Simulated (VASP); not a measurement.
Runs of VASP 6.6.1 on CsEu3. The structure is that of space group Fm-3m (No. 225), or close to it. The cells are those of the table. 

| cell | pressure (GPa) | moment (μB) |
| --- | --- | --- |
| a = 6.571 Å, angles 60.0°, 4 atoms | 0.3 | 22.56 |
| a = 6.511 Å, angles 60.0°, 4 atoms | 0.6 | (c) |
| a = 6.687 Å, angles 60.0°, 4 atoms | -0.1 | (b) |
| a = 6.629 Å, angles 60.0°, 4 atoms | (a) | 22.52 |

Alike in all rows: task single point; level PBE; potentials or basis VASP PAW PBE potentials, release 64 (Cs_sv, Eu); spin collinear, ferromagnetic start; k mesh 4 × 4 × 4; cutoff (eV) 520; smearing fermi-dirac 0.1 eV.

Q: Estimate the missing entries.

A: (a) 0.1; (b) 22.48; (c) 22.59.

Caveats: the highest band isn't always empty, so the run may have too few bands.

Time and hardware: 4 timed runs behind this (PBE single point; inputs of 4 atoms) needed 7.5 to 12 min of wall time each, on one MPI rank of Intel Xeon 8481C. The hosts were shared with other jobs, which can slow a run.

Refining the calculation:

The output of the VASP runs behind these results holds a warning:

```
Your highest band is occupied at some k-points! Unless you are
performing a calculation for an insulator or semiconductor, without
unoccupied bands, you have included TOO FEW BANDS!! Please increase
the parameter NBANDS in file INCAR to ensure that the highest band
is unoccupied at all k-points. It is always recommended to include
a few unoccupied bands to accelerate the convergence of
molecular-dynamics runs (even for insulators or semiconductors),
since the presence of unoccupied bands improves wavefunction
prediction and helps to suppress 'band-crossings'.
```

With so few bands the highest one wasn't always empty. A run without an empty band can't tell whether further states should be occupied, and if they should, its results are off.

The runs in the next table were repeated with the change shown and all else as before. The warning no longer appears.

| run | change | quantity | first run | second run |
| --- | --- | --- | --- | --- |
| CsEu3, PBE, 4×4×4 mesh, input cell of 48.79 Å³ per atom | NBANDS 42 → 59 | size of the cell's net moment (μB) | 22.59 | 22.80 |
| CsEu3, PBE, 4×4×4 mesh, input cell of 50.15 Å³ per atom | NBANDS 42 → 59 | size of the cell's net moment (μB) | 22.56 | 22.76 |
| CsEu3, PBE, 4×4×4 mesh, input cell of 51.50 Å³ per atom | NBANDS 42 → 59 | size of the cell's net moment (μB) | 22.52 | 22.72 |
| CsEu3, PBE, 4×4×4 mesh, input cell of 52.86 Å³ per atom | NBANDS 42 → 59 | size of the cell's net moment (μB) | 22.48 | 22.68 |

As far as this setting goes, the second runs' values are the better ones. The other settings and the input cells are as before, and weren't tested. What the text above works out from the first values needs another look.

All runs used VASP 6.6.1, the later ones in a build with local bug fixes that don't change this comparison. The second runs took 6.8 min to 11 min each on one core of an Intel Xeon, on a shared host.

Launch command of the runs:

```sh
cat potpaw_PBE.64/Cs_sv/POTCAR potpaw_PBE.64/Eu/POTCAR > POTCAR
mpirun -np 1 vasp_std > vasp.out
```
